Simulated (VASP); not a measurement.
# PrTa (P1) in VASP: single point with PBE

Aim: the single point of PrTa with PBE.

Everything below comes from runs of VASP 6.6.1. Logs are shortened: lines on timing, memory, paths and dates and some standing lists are left out, and cuts for length are marked.

## Step 1: The cell of the first run

The typed cell holds 4 atoms: a = 7.782 Å, b = 4.012 Å, c = 3.763 Å, α = 89.65°, β = 88.70°, γ = 89.98°.

## Step 2: Single point, PBE

Contents of INCAR:

```
  PREC = Accurate
  ENCUT = 600
  EDIFF = 1E-6
  ISMEAR = -1
  SIGMA = 0.15
  LREAL = F
  LASPH = T
  NELM = 200
  ALGO = Normal
  ISIF = 2
  LWAVE = F
  LCHARG = F
  GGA = PE
  NBANDS = 32
  GGA_COMPAT = F
  LMAXMIX = 6
```

Contents of KPOINTS:

```
Automatic mesh
0
Gamma
  1 2 2
  0.5 0.5 0.5
```

Contents of POSCAR:

```
PrTa
1.0
    7.7815700000      0.0012400000      0.0866700000
    0.0006200000      4.0119220000      0.0117870000
    0.0433350000      0.0117870000      3.7631790000
Ta Pr
2 2
Direct
    0.1588360000      0.8199360000      0.5946610000
    0.6588360000      0.8199360000      0.5946610000
    0.4147545000      1.2944240000      1.0963400000
    0.9147545000      1.2944240000      1.0963400000
```

Potentials or basis: VASP PAW PBE potentials, release 64 (Ta_pv, Pr).

Started as:

```console
cat potpaw_PBE.64/Ta_pv/POTCAR potpaw_PBE.64/Pr/POTCAR > POTCAR
mpirun -np 1 vasp_std > vasp.out
```

OUTCAR:

```text
PREC = Accurate
   ENCUT = 600
   EDIFF = 1E-6
   ISMEAR = -1
   LREAL = F
   LASPH = T
   NELM = 200
   ISIF = 2
   GGA = PE

 ion  position               nearest neighbor table
   1  0.159  0.820  0.595-   4 3.27   4 3.30   3 3.30   3 3.37   4 3.38   4 3.43   3 3.44   3 3.48

   2  0.659  0.820  0.595-   3 3.27   3 3.30   4 3.30   4 3.37   3 3.38   3 3.43   4 3.44   4 3.48

   3  0.415  0.294  0.096-   2 3.27   2 3.30   1 3.30   1 3.37   2 3.38   2 3.43   1 3.44   1 3.48

   4  0.915  0.294  0.096-   1 3.27   1 3.30   2 3.30   2 3.37   1 3.38   1 3.43   2 3.44   2 3.48

  LATTYP: Found a triclinic cell.
 ALAT       =     3.7634469628
 B/A-ratio  =     2.0677992329
 C/A-ratio  =     1.0660278735
 COS(alpha) =     0.0003465902
 COS(beta)  =     0.0060715065
 COS(gamma) =     0.0226508660

  Lattice vectors:

 A1 = (   0.0433350000,   0.0117870000,   3.7631790000)
 A2 = (   7.7815700000,   0.0012400000,   0.0866700000)
 A3 = (   0.0006200000,   4.0119220000,   0.0117870000)

Analysis of symmetry for initial positions (statically):
=====================================================================
 Subroutine PRICEL returns following result:

  LATTYP: Found a triclinic cell.
 ALAT       =     3.7634469628
 B/A-ratio  =     1.0338996165
 C/A-ratio  =     1.0660278735
 COS(alpha) =     0.0003465902
 COS(beta)  =     0.0060715065
 COS(gamma) =     0.0226508660

  Lattice vectors:

 A1 = (   0.0433350000,   0.0117870000,   3.7631790000)
 A2 = (   3.8907850000,   0.0006200000,   0.0433350000)
 A3 = (   0.0006200000,   4.0119220000,   0.0117870000)

   2 primitive cells build up your supercell.

 Routine SETGRP: Setting up the symmetry group for a
 triclinic supercell.

 Subroutine GETGRP returns: Found  1 space group operations
 (whereof  1 operations were pure point group operations)
 out of a pool of  2 trial point group operations.

The static configuration has the point symmetry C_1 .

Analysis of symmetry for dynamics (positions and initial velocities):
=====================================================================
 Subroutine PRICEL returns following result:

  LATTYP: Found a triclinic cell.
 ALAT       =     3.7634469628
 B/A-ratio  =     1.0338996165
 C/A-ratio  =     1.0660278735
 COS(alpha) =     0.0003465902
 COS(beta)  =     0.0060715065
 COS(gamma) =     0.0226508660

  Lattice vectors:

 A1 = (   0.0433350000,   0.0117870000,   3.7631790000)
 A2 = (   3.8907850000,   0.0006200000,   0.0433350000)
 A3 = (   0.0006200000,   4.0119220000,   0.0117870000)

   2 primitive cells build up your supercell.

 Routine SETGRP: Setting up the symmetry group for a
 triclinic supercell.

 Subroutine GETGRP returns: Found  1 space group operations
 (whereof  1 operations were pure point group operations)
 out of a pool of  2 trial point group operations.

The dynamic configuration has the point symmetry C_1 .

 Subroutine INISYM returns: Found  1 space group operations
 (whereof  1 operations are pure point group operations),
 and found     2 'primitive' translations

----------------------------------------------------------------------------------------

                                     Primitive cell

  volume of cell :      58.7334

  direct lattice vectors                    reciprocal lattice vectors
     0.043335000  0.011787000  3.763179000    -0.002959976 -0.000780371  0.265769305
     3.890785000  0.000620000  0.043335000     0.257050515 -0.000031028 -0.002959976
     0.000620000  4.011922000  0.011787000    -0.000031028  0.249259387 -0.000780371

  length of vectors
     3.763446963  3.891026371  4.011939363     0.265786934  0.257067559  0.249260610

  position of ions in fractional coordinates (direct lattice)
     0.594661000  0.317672000  0.819936000
     0.096340000  0.829509000  0.294424000

  ion indices of the primitive-cell ions
   primitive index   ion index
                 1           1
                 2           4

----------------------------------------------------------------------------------------

 KPOINTS: Automatic mesh

Automatic generation of k-mesh.
 Grid dimensions read from file:
 generate k-points for:    1    2    2

 Generating k-lattice:

  Cartesian coordinates                     Fractional coordinates (reciprocal lattice)
     0.128525258 -0.000015514 -0.001479988     1.000000000  0.000000000  0.000000000
    -0.000015514  0.124629693 -0.000390186     0.000000000  0.500000000  0.000000000
    -0.001479988 -0.000390186  0.132884653     0.000000000  0.000000000  0.500000000

  Length of vectors
     0.128533780  0.124630305  0.132893467

  Shift w.r.t. Gamma in fractional coordinates (k-lattice)
     0.500000000  0.500000000  0.500000000

 Subroutine IBZKPT returns following result:
 ===========================================

 Found      2 irreducible k-points:

 Following reciprocal coordinates:
            Coordinates               Weight
  0.500000  0.250000  0.250000      2.000000
  0.500000 -0.250000  0.250000      2.000000
   k-points           NKPTS =      2   k-points in BZ     NKDIM =      2   number of bands    NBANDS=     32
   number of dos      NEDOS =    301   number of ions     NIONS =      4
   total plane-waves  NPLWV =  61440
   dimension x,y,z NGX =    64 NGY =   32 NGZ =   30
   dimension x,y,z NGXF=   128 NGYF=   64 NGZF=   60
   ions per type =               2   2
   NGX,Y,Z   is equivalent  to a cutoff of  13.67, 13.26, 13.25 a.u.
   NGXF,Y,Z  is equivalent  to a cutoff of  27.34, 26.52, 26.50 a.u.
 SYSTEM =  unknown system
   PREC   = accura    normal or accurate (medium, high low for compatibility)
   ISTART =      0    job   : 0-new  1-cont  2-samecut
   ICHARG =      2    charge: 1-file 2-atom 10-const
   ISPIN  =      1    spin polarized calculation?
   LNONCOLLINEAR =      F non collinear calculations
   LSORBIT =      F    spin-orbit coupling
   LASPH  =      T    aspherical Exc in radial PAW
   ENCUT  =  600.0 eV  44.10 Ry    6.64 a.u.  15.54  8.01  7.52*2*pi/ulx,y,z
   NELM   =    200;   NELMIN=  2; NELMDL= -5     # of ELM steps
   EDIFF  = 0.1E-05   stopping-criterion for ELM
   LREAL  =      F    real-space projection
   EDIFFG = 0.1E-04   stopping-criterion for IOM
   NSW    =      0    number of steps for IOM
   IBRION =     -1    ionic relax: 0-MD 1-quasi-New 2-CG
   NFREE  =      0    steps in history (QN), initial steepest desc. (CG)
   ISIF   =      2    stress and relaxation
   ISYM   =      2    0-nonsym 1-usesym 2-fastsym
   POTIM  = 0.5000    time-step for ionic-motion
   TEBEG  =    0.0;   TEEND  =   0.0 temperature during run
   PSTRESS=    0.0 pullay stress
   NELECT =      48.0000    total number of electrons
   NUPDOWN=      -1.0000    fix difference up-down
   EMIN   =  10.00;   EMAX   =-10.00  energy-range for DOS
   EFERMI =   0.00;   METHOD = LEGACY
   ISMEAR =    -1;   SIGMA  =   0.15  broadening in eV -4-tet -1-fermi 0-gaus
   EFERMI_NEDOS =   21; number of points for ismear=-14 and -15
   IALGO  =     38    algorithm
   IMIX   =      4    mixing-type and parameters
     AMIX     =   0.40;   BMIX     =  1.00
     AMIX_MAG =   1.60;   BMIX_MAG =  1.00
  volume/ion in A,a.u.               =      29.37       198.18
  Fermi-wavevector in a.u.,A,eV,Ry     =   1.214834  2.295703 20.079774  1.475822
  Thomas-Fermi vector in A             =   2.350241
   LORBIT       =      0    0 simple, 1 ext, 2 COOP (PROOUT), +10 PAW based schemes
   GGA     = PE    functional components
   LHFCALC =     F    Hartree Fock is set to
   AEXX    =    0.0000 exact exchange contribution
   IVDW    =     0    specifies the selected vdW correction
   LEPSILON=     F    determine dielectric tensor
   LRPA    =     F    only Hartree local field effects (RPA)
 non-spin polarized calculation
  energy-cutoff  :      600.00
  volume of cell :      117.47
 maximum number of plane-waves:      3928
 NGX is ok and might be reduce to    64
   NGX = 31   NGY = 17   NGZ = 15

 number of electron      48.0000002 magnetization

 Free energy of the ion-electron system (eV)
  ---------------------------------------------------
  ext. energy  EPLUGINS =         0.00000000
  ---------------------------------------------------
  free energy    TOTEN  =       -30.24115357 eV

  energy without entropy =      -28.64507171  energy(sigma->0) =      -29.44311264

 E-fermi :   4.5957     XC(G=0): -10.4977

 val. band max:        4.0897224368   @ k =   0.5000  -0.2500   0.2500
 cond. band min:       4.6544586807   @ k =   0.5000  -0.2500   0.2500
 fundamental gap:      0.5647362439
 Fermi energy:         4.5957357018

 k-point     1 :       0.5000    0.2500    0.2500
  band No.  band energies     occupation
      1     -30.7555      2.00000
      2     -30.7536      2.00000
      3     -29.8619      2.00000
      4     -29.8585      2.00000
      5     -29.8575      2.00000
      6     -29.8558      2.00000
[... 24 lines left out ...]
     31       4.9083      0.22131
     32       4.9159      0.21156

 k-point     2 :       0.5000   -0.2500    0.2500
  band No.  band energies     occupation
      1     -30.7557      2.00000
      2     -30.7538      2.00000
      3     -29.8618      2.00000
      4     -29.8596      2.00000
      5     -29.8578      2.00000
      6     -29.8563      2.00000
[... 24 lines left out ...]
     31       4.9111      0.21776
     32       4.9119      0.21675

------------------------ aborting loop because EDIFF is reached ----------------------------------------

  FORCE on cell =-STRESS in cart. coord.  units (eV):
  Direction    XX          YY          ZZ          XY          YZ          ZX
  --------------------------------------------------------------------------------------
  -------------------------------------------------------------------------------------
  Total       -8.3964474     -8.7191379     -7.8304902      0.0003843      0.0031938     -0.0389752
  in kB     -114.5226207   -118.9239297   -106.8032963      0.0052414      0.0435610     -0.5315985
  external PRESSURE =    -113.4166156 kB  Pullay stress =       0.0000000 kB

 VOLUME and BASIS-vectors are now :
 -----------------------------------------------------------------------------
  energy-cutoff  :      600.00
  volume of cell :      117.47
      direct lattice vectors                 reciprocal lattice vectors
     7.781570000  0.001240000  0.086670000     0.128525258 -0.000015514 -0.001479988
     0.000620000  4.011922000  0.011787000    -0.000031028  0.249259387 -0.000780371
     0.043335000  0.011787000  3.763179000    -0.002959976 -0.000780371  0.265769305

 POSITION                                       TOTAL-FORCE (eV/Angst)
 -----------------------------------------------------------------------------------
      1.26227      3.29673      2.26125         0.035801     -0.099564     -0.000778
      5.15306      3.29735      2.30458         0.035801     -0.099564     -0.000778
      3.23180      1.18286      0.40196        -0.035801      0.099564      0.000778
      7.12258      1.18348      0.44530        -0.035801      0.099564      0.000778
 -----------------------------------------------------------------------------------
    total drift:                               -0.006803     -0.003029      0.001537

  FREE ENERGIE OF THE ION-ELECTRON SYSTEM (eV)
  ---------------------------------------------------
  free  energy   TOTEN  =       -30.2411535697 eV

  energy  without entropy=      -28.6450717102  energy(sigma->0) =      -29.44311264
```

Wall time 51 s (1 thread of Intel Xeon 6975P-C (Granite Rapids), shared host); peak memory 0.24 GiB.

Results:

* Free energy: -30.2412 eV
* Pressure: -11.3 GPa
* Largest force: 0.106 eV/Å

Forces in eV/Å, atoms in the order of the input:
```
Ta   0.036 -0.100 -0.001
Ta   0.036 -0.100 -0.001
Pr  -0.036  0.100  0.001
Pr  -0.036  0.100  0.001
```

Stress tensor (GPa, compression positive):
```
-11.45   0.00  -0.05
  0.00 -11.89   0.00
 -0.05   0.00 -10.68
```

Levels at points of the mesh, in eV from the Fermi level:
| k point | band 19 | band 20 | band 21 | band 22 | band 23 | band 24 | band 25 | band 26 |
| --- | --- | --- | --- | --- | --- | --- | --- | --- |
| (0.50, 0.25, 0.25) | -0.63 | -0.63 | -0.51 | -0.51 | 0.07 | 0.07 | 0.11 | 0.13 |

Caveat: the k points lie up to 0.83 Å⁻¹ apart; spin-orbit coupling is left out, which moves the levels of the heavy elements; semilocal functionals describe open f shells poorly, which spoils levels, moments and volumes. Spin polarisation is off, so any magnetic state and its effect on volume and gap are missing.

A second look at the settings:

There is a warning in the output of the VASP run above:

```
Your highest band is occupied at some k-points! Unless you are
performing a calculation for an insulator or semiconductor, without
unoccupied bands, you have included TOO FEW BANDS!! Please increase
the parameter NBANDS in file INCAR to ensure that the highest band
is unoccupied at all k-points. It is always recommended to include
a few unoccupied bands to accelerate the convergence of
molecular-dynamics runs (even for insulators or semiconductors),
since the presence of unoccupied bands improves wavefunction
prediction and helps to suppress 'band-crossings'.
```

With 32 bands the highest one wasn't always empty. A run without an empty band can't tell whether further states should be occupied, and if they should, its results are off.

So the calculation was run again with this line in the INCAR, all else as before:

```
NBANDS = 45
```

The warning no longer appears.

|  | first run | second run |
| --- | --- | --- |
| energy per atom, σ → 0 (eV) | -7.3608 | -7.3559 |
| largest force on an atom (eV/Å) | 0.106 | 0.137 |

With the change the energy per atom rises by 0.0049 eV and the largest force rises by 0.031 eV/Å. As far as this setting goes, the second run's values are the better ones. The other settings and the input cell are as before, and weren't tested.

Both runs used VASP 6.6.1, the later one in a build with local bug fixes that don't change this comparison. The second took 32 s on one core of an Intel Xeon 6975P-C, on a shared host.
